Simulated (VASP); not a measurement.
# BiClO: GW quasiparticle gap, part 2 of 4

Aim: the quasiparticle gap of BiClO, and what it costs to get it. The cell has space group P4/nmm. The start is a cell from a database of measured crystal structures.

VASP 6.6.1, plane waves and PAW; the level of theory is named at each step.

So far, gap on the k-mesh (eV): step 2 (ground state) 2.68.

### Step 4. evGW0

This step: evGW0 on LDA; plane waves and PAW (Bi_d_GW, Cl_GW, O_GW) (VASP 6.6.1).

The lowest NBANDSGW levels in G are updated for four passes while W stays fixed, so the result depends less on the starting levels.

Contents of INCAR:

```
SYSTEM = BiClO
PREC = Accurate
ENCUT = 440
ISMEAR = 0
SIGMA = 0.01
LREAL = .FALSE.
GGA = CA
NBANDS = 560
ALGO = EVGW0
NELMGW = 4
ENCUTGW = 170
NOMEGA = 48
PRECFOCK = Fast
NBANDSGW = 48
LWAVE = .FALSE.
LCHARG = .FALSE.
```

Contents of POSCAR:

```
BiClO
1.0
    3.8855100000      0.0000000000      0.0000000000
    0.0000000000      3.8855100000      0.0000000000
    0.0000000000      0.0000000000      7.3489000000
Bi Cl O
2 2 2
Direct
    0.5000000000      0.0000000000      0.3290400000
    0.0000000000      0.5000000000      0.6709600000
    0.0000000000      0.5000000000      0.1472000000
    0.5000000000      0.0000000000      0.8528000000
    0.0000000000      0.0000000000      0.5000000000
    0.5000000000      0.5000000000      0.5000000000
```

Contents of KPOINTS:

```
Automatic mesh
0
Gamma
4 4 3
0 0 0
```

PAW data sets: Bi_d_GW, Cl_GW and O_GW (LDA family, release 64).

Run with:

```sh
$ mpirun -np 16 vasp_std
```

The program printed:

```text
[banner, memory and clock lines left out]
running   16 mpi-ranks, on    1 nodes
 distrk:  each k-point on   16 cores,    1 groups
 distr:  one band on    1 cores,   16 groups

 POSCAR found type information on POSCAR BiClO
 POSCAR found :  3 types and       6 ions
 [... a notice as in an earlier step ...]

|                                                                             |
|           W    W    AA    RRRRR   N    N  II  N    N   GGGG   !!!           |
|           W    W   A  A   R    R  NN   N  II  NN   N  G    G  !!!           |
|           W    W  A    A  R    R  N N  N  II  N N  N  G       !!!           |
|           W WW W  AAAAAA  RRRRR   N  N N  II  N  N N  G  GGG   !            |
|           WW  WW  A    A  R   R   N   NN  II  N   NN  G    G                |
|           W    W  A    A  R    R  N    N  II  N    N   GGGG   !!!           |
|                                                                             |
|     The default for ENCUTGWSOFT is different in this version of VASP.       |
|     please manually set ENCUTGWSOFT =170 in the INCAR file.                 |
|                                                                             |

 LDA part: xc-table for (Slater(with rela. corr.)+CA(PZ))
 , standard interpolation
 found WAVECAR, reading the header
 POSCAR, INCAR and KPOINTS ok, starting setup
 FFT: planning ... GRIDC
 FFT: planning ... GRID_SOFT
 FFT: planning ... GRID
 reading WAVECAR
 the WAVECAR file was read successfully
 initial charge from wavefunction
 available memory per node:     45.89 GB, setting MAXMEM to     46993

 The Fermi energy was updated, please check that it is located mid-gap
 values below the HOMO (VB) or above the LUMO (CB) will cause erroneous energies
 E-fermi :   3.5694

 calculate exact exchange contribution
 the WAVEDER file was read successfully
|                                                                             |
|           W    W    AA    RRRRR   N    N  II  N    N   GGGG   !!!           |
|           W    W   A  A   R    R  NN   N  II  NN   N  G    G  !!!           |
|           W    W  A    A  R    R  N N  N  II  N N  N  G       !!!           |
|           W WW W  AAAAAA  RRRRR   N  N N  II  N  N N  G  GGG   !            |
|           WW  WW  A    A  R   R   N   NN  II  N   NN  G    G                |
|           W    W  A    A  R    R  N    N  II  N    N   GGGG   !!!           |
|                                                                             |
|     Automatic setting of frequency mesh for GW failed. Frequency mesh       |
|     properly not suitable for determining QP energies. Consider             |
|     increasing number of kpoints.                                           |
|                                                                             |

energies w=
    0.000    0.000    2.180    0.000    4.351    0.000    6.506    0.000
    8.638    0.000   10.741    0.000   12.811    0.000   14.846    0.000
   16.844    0.000   18.807    0.000   20.735    0.000   22.631    0.000
   24.500    0.000   26.346    0.000   28.173    0.000   29.987    0.000
   31.795    0.000   33.603    0.000   35.418    0.000   37.248    0.000
   39.102    0.000   40.987    0.000   42.913    0.000   44.893    0.000
   46.937    0.000   49.059    0.000   51.276    0.000   53.604    0.000
   56.065    0.000   58.684    0.000   61.490    0.000   64.517    0.000
   67.811    0.000   71.422    0.000   75.417    0.000   79.881    0.000
   84.919    0.000   90.673    0.000   97.327    0.000  105.135    0.000
  114.447    0.000  125.766    0.000  139.838    0.000  157.818    0.000
  181.596    0.000  214.484    0.000  262.875    0.000  340.893    0.000
 responsefunction array rank=     592
 LDA part: xc-table for (Slater(with rela. corr.)+CA(PZ))
 , standard interpolation

 min. memory requirement per mpi rank    561.4 MB, per node   8982.3 MB

 allocating   3 responsefunctions rank=   592
 shmem allocating  48 responsefunctions rank=   592
 response function shared by NCSHMEM nodes    1
 Doing            3  frequencies on each core in blocks of           48
NQ=   1    0.0000    0.0000    0.0000,
|.........|.........|.........|.........|.........|.........|.........|.........
 performed       2171000 updates of chi_q(r,r)
 total number of BLAS operations       5122.16 Gflops
NQ=   2    0.2500    0.0000    0.0000,
|.........|.........|.........|.........|.........|.........|.........|.........
 performed       5632000 updates of chi_q(r,r)
 total number of BLAS operations      13621.92 Gflops
NQ=   3    0.5000    0.0000    0.0000,
|.........|.........|.........|.........|.........|.........|.........|.........
 performed       8341000 updates of chi_q(r,r)
 total number of BLAS operations      20418.56 Gflops
NQ=   4    0.2500    0.2500    0.0000,
|.........|.........|.........|.........|.........|.........|.........|.........
 performed      11802000 updates of chi_q(r,r)
 total number of BLAS operations      28918.32 Gflops
NQ=   5    0.5000    0.2500    0.0000,
|.........|.........|.........|.........|.........|.........|.........|.........
 performed      15263000 updates of chi_q(r,r)
 total number of BLAS operations      37665.33 Gflops
NQ=   6    0.5000    0.5000    0.0000,
|.........|.........|.........|.........|.........|.........|.........|.........
 performed      17434000 updates of chi_q(r,r)
 total number of BLAS operations      43671.65 Gflops
NQ=   7    0.0000    0.0000    0.3333,
|.........|.........|.........|.........|.........|.........|.........|.........
 performed      20143000 updates of chi_q(r,r)
 total number of BLAS operations      50371.54 Gflops
NQ=   8    0.2500    0.0000    0.3333,
|.........|.........|.........|.........|.........|.........|.........|.........
 performed      24034000 updates of chi_q(r,r)
 total number of BLAS operations      60205.25 Gflops
NQ=   9    0.5000    0.0000    0.3333,
|.........|.........|.........|.........|.........|.........|.........|.........
 performed      27065000 updates of chi_q(r,r)
 total number of BLAS operations      68029.99 Gflops
NQ=  10    0.2500    0.2500    0.3333,
|.........|.........|.........|.........|.........|.........|.........|.........
 performed      31171000 updates of chi_q(r,r)
 total number of BLAS operations      78113.73 Gflops
NQ=  11    0.5000    0.2500    0.3333,
|.........|.........|.........|.........|.........|.........|.........|.........
 performed      35062000 updates of chi_q(r,r)
 total number of BLAS operations      87947.45 Gflops
NQ=  12    0.5000    0.5000    0.3333,
|.........|.........|.........|.........|.........|.........|.........|.........
 performed      37771000 updates of chi_q(r,r)
[...]
total number of BLAS operations      20418.56 Gflops
NQ=   4    0.2500    0.2500    0.0000,
|.........|.........|.........|.........|.........|.........|.........|.........
 performed      11802000 updates of chi_q(r,r)
 total number of BLAS operations      28918.32 Gflops
NQ=   5    0.5000    0.2500    0.0000,
|.........|.........|.........|.........|.........|.........|.........|.........
 performed      15263000 updates of chi_q(r,r)
 total number of BLAS operations      37665.33 Gflops
NQ=   6    0.5000    0.5000    0.0000,
|.........|.........|.........|.........|.........|.........|.........|.........
 performed      17434000 updates of chi_q(r,r)
 total number of BLAS operations      43671.65 Gflops
NQ=   7    0.0000    0.0000    0.3333,
|.........|.........|.........|.........|.........|.........|.........|.........
 performed      20143000 updates of chi_q(r,r)
 total number of BLAS operations      50371.54 Gflops
NQ=   8    0.2500    0.0000    0.3333,
|.........|.........|.........|.........|.........|.........|.........|.........
 performed      24034000 updates of chi_q(r,r)
 total number of BLAS operations      60205.25 Gflops
NQ=   9    0.5000    0.0000    0.3333,
|.........|.........|.........|.........|.........|.........|.........|.........
 performed      27065000 updates of chi_q(r,r)
 total number of BLAS operations      68029.99 Gflops
NQ=  10    0.2500    0.2500    0.3333,
|.........|.........|.........|.........|.........|.........|.........|.........
 performed      31171000 updates of chi_q(r,r)
 total number of BLAS operations      78113.73 Gflops
NQ=  11    0.5000    0.2500    0.3333,
|.........|.........|.........|.........|.........|.........|.........|.........
 performed      35062000 updates of chi_q(r,r)
 total number of BLAS operations      87947.45 Gflops
NQ=  12    0.5000    0.5000    0.3333,
|.........|.........|.........|.........|.........|.........|.........|.........
 performed      37771000 updates of chi_q(r,r)
 total number of BLAS operations      94744.09 Gflops
 resolving degeneracies of screened two electron integrals

 calculate QP shifts <psi_nk| G(iteration)W_0 |psi_nk>: iteration 2
 allocating   3 responsefunctions rank=   592
 shmem allocating  48 responsefunctions rank=   592
 response function shared by NCSHMEM nodes    1
 Doing            3  frequencies on each core in blocks of           48
NQ=   1    0.0000    0.0000    0.0000,
|.........|.........|.........|.........|.........|.........|.........|.........
 performed       2171000 updates of chi_q(r,r)
 total number of BLAS operations       5122.16 Gflops
NQ=   2    0.2500    0.0000    0.0000,
|.........|.........|.........|.........|.........|.........|.........|.........
 performed       5632000 updates of chi_q(r,r)
 total number of BLAS operations      13621.92 Gflops
NQ=   3    0.5000    0.0000    0.0000,
|.........|.........|.........|.........|.........|.........|.........|.........
 performed       8341000 updates of chi_q(r,r)
 total number of BLAS operations      20418.56 Gflops
NQ=   4    0.2500    0.2500    0.0000,
|.........|.........|.........|.........|.........|.........|.........|.........
 performed      11802000 updates of chi_q(r,r)
 total number of BLAS operations      28918.32 Gflops
NQ=   5    0.5000    0.2500    0.0000,
|.........|.........|.........|.........|.........|.........|.........|.........
 performed      15263000 updates of chi_q(r,r)
 total number of BLAS operations      37665.33 Gflops
NQ=   6    0.5000    0.5000    0.0000,
|.........|.........|.........|.........|.........|.........|.........|.........
 performed      17434000 updates of chi_q(r,r)
 total number of BLAS operations      43671.65 Gflops
NQ=   7    0.0000    0.0000    0.3333,
|.........|.........|.........|.........|.........|.........|.........|.........
 performed      20143000 updates of chi_q(r,r)
 total number of BLAS operations      50371.54 Gflops
NQ=   8    0.2500    0.0000    0.3333,
|.........|.........|.........|.........|.........|.........|.........|.........
 performed      24034000 updates of chi_q(r,r)
 total number of BLAS operations      60205.25 Gflops
NQ=   9    0.5000    0.0000    0.3333,
|.........|.........|.........|.........|.........|.........|.........|.........
 performed      27065000 updates of chi_q(r,r)
 total number of BLAS operations      68029.99 Gflops
NQ=  10    0.2500    0.2500    0.3333,
|.........|.........|.........|.........|.........|.........|.........|.........
 performed      31171000 updates of chi_q(r,r)
 total number of BLAS operations      78113.73 Gflops
NQ=  11    0.5000    0.2500    0.3333,
|.........|.........|.........|.........|.........|.........|.........|.........
 performed      35062000 updates of chi_q(r,r)
 total number of BLAS operations      87947.45 Gflops
NQ=  12    0.5000    0.5000    0.3333,
|.........|.........|.........|.........|.........|.........|.........|.........
 performed      37771000 updates of chi_q(r,r)
 total number of BLAS operations      94744.09 Gflops
 resolving degeneracies of screened two electron integrals

 calculate QP shifts <psi_nk| G(iteration)W_0 |psi_nk>: iteration 3
 allocating   3 responsefunctions rank=   592
 shmem allocating  48 responsefunctions rank=   592
 response function shared by NCSHMEM nodes    1
 Doing            3  frequencies on each core in blocks of           48
NQ=   1    0.0000    0.0000    0.0000,
|.........|.........|.........|.........|.........|.........|.........|.........
 performed       2171000 updates of chi_q(r,r)
 total number of BLAS operations       5122.16 Gflops
NQ=   2    0.2500    0.0000    0.0000,
|.........|.........|.........|.........|.........|.........|.........|.........
 performed       5632000 updates of chi_q(r,r)
 total number of BLAS operations      13621.92 Gflops
NQ=   3    0.5000    0.0000    0.0000,
|.........|.........|.........|.........|.........|.........|.........|.........
 performed       8341000 updates of chi_q(r,r)
 total number of BLAS operations      20418.56 Gflops
NQ=   4    0.2500    0.2500    0.0000,
|.........|.........|.........|.........|.........|.........|.........|.........
 performed      11802000 updates of chi_q(r,r)
 total number of BLAS operations      28918.32 Gflops
NQ=   5    0.5000    0.2500    0.0000,
|.........|.........|.........|.........|.........|.........|.........|.........
 performed      15263000 updates of chi_q(r,r)
 total number of BLAS operations      37665.33 Gflops
NQ=   6    0.5000    0.5000    0.0000,
|.........|.........|.........|.........|.........|.........|.........|.........
 performed      17434000 updates of chi_q(r,r)
 total number of BLAS operations      43671.65 Gflops
NQ=   7    0.0000    0.0000    0.3333,
|.........|.........|.........|.........|.........|.........|.........|.........
 performed      20143000 updates of chi_q(r,r)
 total number of BLAS operations      50371.54 Gflops
NQ=   8    0.2500    0.0000    0.3333,
|.........|.........|.........|.........|.........|.........|.........|.........
 performed      24034000 updates of chi_q(r,r)
 total number of BLAS operations      60205.25 Gflops
NQ=   9    0.5000    0.0000    0.3333,
|.........|.........|.........|.........|.........|.........|.........|.........
 performed      27065000 updates of chi_q(r,r)
 total number of BLAS operations      68029.99 Gflops
NQ=  10    0.2500    0.2500    0.3333,
|.........|.........|.........|.........|.........|.........|.........|.........
 performed      31171000 updates of chi_q(r,r)
 total number of BLAS operations      78113.73 Gflops
NQ=  11    0.5000    0.2500    0.3333,
|.........|.........|.........|.........|.........|.........|.........|.........
 performed      35062000 updates of chi_q(r,r)
 total number of BLAS operations      87947.45 Gflops
NQ=  12    0.5000    0.5000    0.3333,
|.........|.........|.........|.........|.........|.........|.........|.........
 performed      37771000 updates of chi_q(r,r)
 total number of BLAS operations      94744.09 Gflops
 resolving degeneracies of screened two electron integrals

 calculate QP shifts <psi_nk| G(iteration)W_0 |psi_nk>: iteration 4
 entering main loop
```

The job ended after 55 min (16 MPI ranks of AMD EPYC 7R43, shared host; peak memory 10 GiB; 15 h of CPU time).

### Going back to the frequency grid

One thing was left open. The log of the run of step 4 says:

```text
 -----------------------------------------------------------------------------
|                                                                             |
|           W    W    AA    RRRRR   N    N  II  N    N   GGGG   !!!           |
|           W    W   A  A   R    R  NN   N  II  NN   N  G    G  !!!           |
|           W    W  A    A  R    R  N N  N  II  N N  N  G       !!!           |
|           W WW W  AAAAAA  RRRRR   N  N N  II  N  N N  G  GGG   !            |
|           WW  WW  A    A  R   R   N   NN  II  N   NN  G    G                |
|           W    W  A    A  R    R  N    N  II  N    N   GGGG   !!!           |
|                                                                             |
|     Automatic setting of frequency mesh for GW failed. Frequency mesh       |
|     properly not suitable for determining QP energies. Consider             |
|     increasing number of kpoints.                                           |
|                                                                             |
 -----------------------------------------------------------------------------
```

NOMEGA = 48 has to cover frequencies up to 341 eV, and near 10 eV its points are 2.10 eV apart. Its first step, 2.18 eV, is too large beside a starting gap of 2.68 eV. The warning suggests more k points, but the grid itself can be refined on the same mesh. Unless CSHIFT is set, fewer frequencies also mean a wider broadening of the response, and a wide broadening shifts the quasiparticle levels.

The rerun takes more frequencies, sets the end of the grid's dense part (OMEGAMAX), and fixes CSHIFT so that grid and broadening can be tested one at a time. After a fresh ground state and empty bands, the GW step runs with these changes:

```diff
-NOMEGA = 48
+NOMEGA = 384
+MAXMEM = 1400
+OMEGAMAX = 30
+CSHIFT = 0.2
```

MAXMEM only caps each rank's memory. Started by `mpirun -np 28 vasp_std`, it gives these band edges in OUTCAR:

```text
 k-point   3 :       0.5000    0.0000    0.0000
  band No. old QP-enery  QP-energies   sigma(KS)   T+V_ion+V_H  V^pw_x(r,r')   Z            occupation Imag(sigma)
    ...
     30       1.5726       1.5674     -17.1050      18.6708     -19.5146       0.7594       2.0000       0.0361
    ...
 k-point   7 :       0.0000    0.0000    0.3333
  band No. old QP-enery  QP-energies   sigma(KS)   T+V_ion+V_H  V^pw_x(r,r')   Z            occupation Imag(sigma)
    ...
     31       5.5796       5.5799     -11.5615      17.1414      -7.9603       0.8133       0.0000      -0.0333
```

One finer run alone wouldn't show convergence, so it is part of a series:

| run | NOMEGA | OMEGAMAX (eV) | CSHIFT (eV) | spacing near 10 eV (eV) | grid warning | gap (eV) | wall time |
| --- | --- | --- | --- | --- | --- | --- | --- |
| first run | 48 | default | default | 2.10 | yes | 4.756 | 55 min |
| the same again | 48 | default | default | 2.10 | yes | 4.758 | 37 min |
| test | 192 | 30 | 0.4 | 0.31 | no | 4.029 | 49 min |
| test | 192 | 30 | 0.2 | 0.31 | no | 4.011 | 47 min |
| rerun | 384 | 30 | 0.2 | 0.15 | no | 4.013 | 65 min |

Doubling the grid from 192 to 384 points moves the gap by 1 meV, and the warning is gone. Halving the broadening from 0.4 to 0.2 eV moves it by 18 meV. So the frequency integration is now good to about 0.02 eV. Differences are taken before rounding. The first run was on 16 MPI ranks of AMD EPYC 7R43 (Zen 3), shared host. The new runs used another build of VASP 6.6.1, on 28 MPI ranks of AMD EPYC (Zen 3) in a virtual machine, shared host.

The quasiparticle gap on this mesh is 4.01 eV, not 4.76 eV: the first grid put it 0.74 eV (19 %) too high. The GW correction to the starting gap is +1.33 eV in place of +2.07 eV. The smallest direct gap goes from 5.26 to 4.47 eV. Anything else that rests on VASP's first quasiparticle levels still carries the first grid's error. Convergence in the bands, the response cutoff and the k mesh is a separate matter, which this test doesn't settle.

[end of part 2 of 4]

[Lines on the potential files, build, host, timing and source positions are cut from VASP's logs without a mark.]

[Logs are printed without paths, hosts, clocks, repeated set-up lines and the standing remarks that a program may print on its own settings, such as how far it seeks lower states.]

[Hosts, paths, dates, database ids (printed as entryN), source tags and the programs' standing remarks are cut or masked in the printed files.]

[Pressures printed for these runs are not shown converged in the cutoff: they can be off by several GPa and have the wrong sign.]

[In band tables of VASP the shares of atoms and orbitals are scaled to a sum of 1 inside the atoms' spheres.]
